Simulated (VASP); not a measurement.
Write the native input for VASP 6.6.1 that does the following.

| Property | Result |
| --- | --- |
| Task | dielectric tensor |
| Functional | r2SCAN |
| Potentials or basis | VASP PAW PBE potentials, release 64 (Mg, Zn, O) |
| Cutoff | 520 eV |
| k mesh | 8 × 8 × 8 |
| Occupations | gaussian, width 0.01 eV |
| Spin | no spin polarisation |
| Dipole correction | no |
| Further INCAR settings | ALGO = Normal; EDIFF = 1e-08 |

The structure of MgZnO2 lies in POSCAR:

```
MgZnO2
1.0
    1.5003450122      0.8662245967      4.8749659892
   -1.5003450122      0.8662245967      4.8749659892
    0.0000000000     -1.7324491933      4.8749659892
Mg Zn O
1 1 2
Direct
    0.0000000000      0.0000000000      0.0000000000
    0.5000000000      0.5000000000      0.5000000000
    0.2522540991      0.2522540991      0.2522540991
    0.7477459009      0.7477459009      0.7477459009
```

The cell comes from a database or a generator and needn't be the stable form of this composition.

The input as run:

INCAR

```
SYSTEM = MgZnO2
PREC = Accurate
ENCUT = 520
EDIFF = 1E-8
ISMEAR = 0
SIGMA = 0.01
LREAL = .False.
LASPH = .True.
NELM = 100
ALGO = Normal
ISIF = 2
LWAVE = .False.
LCHARG = .False.
METAGGA = R2SCAN
LMIXTAU = .True.
LCALCEPS = .True.
```

KPOINTS

```
Automatic mesh
0
Gamma
  8 8 8
  0 0 0
```

Potentials or basis: VASP PAW PBE potentials, release 64 (Mg, Zn, O).

Run with:

```console
$ cat potpaw_PBE.64/Mg/POTCAR potpaw_PBE.64/Zn/POTCAR potpaw_PBE.64/O/POTCAR > POTCAR
$ mpirun -np 1 vasp_std > vasp.out
```

It gave:

```json
{"Band gap on the k mesh": "3.36 eV, indirect (least direct gap 3.70 eV)", "Electronic dielectric tensor (diagonal)": "3.65, 3.65, 3.59", "Born charges (mean of the diagonal)": "Mg +2.10; Zn +2.18; O -2.14 e"}
```

Run time: 78 min on 1 thread of Intel(R) Xeon(R) 6975P-C (Granite Rapids), on a shared host, peak memory 0.67 GiB.

A closer look at the VASP input:

There is a warning in the output of the VASP run above:

```
One or more components of EFIELD_PEAD are too large for comfort. In
all probability, you are too near to the onset of Zener tunneling.
Possible SOLUTIONS:
) Choose a smaller electric field.
) Use a less dense grid of k-points.
```

The finite field is too strong for this gap and k mesh. Near the onset of Zener tunnelling the polarised state is no longer stable, and the response needn't be linear. A weaker field also needs a tight EDIFF, as the signal shrinks with it.

So the calculation was run again with this line in the INCAR, and nothing else changed:

```
EFIELD_PEAD = 0.002 0.002 0.002
```

The warning no longer appears.

|  | first run | second run |
| --- | --- | --- |
| electronic dielectric constant, mean of the diagonal | 3.63 | 3.63 |
| largest Born charge in size, mean of the diagonal (e) | 2.18 | 2.31 |

With the change the largest Born charge rises by 0.13 e. The weaker field's signal is nearer the noise of the electronic convergence, so the difference is a guide to the uncertainty rather than a correction.

Both runs used VASP 6.6.1, the later one in a build with local bug fixes that don't change this comparison. The second took 46 min on one core of an Intel Xeon 6975P-C, on a shared host.
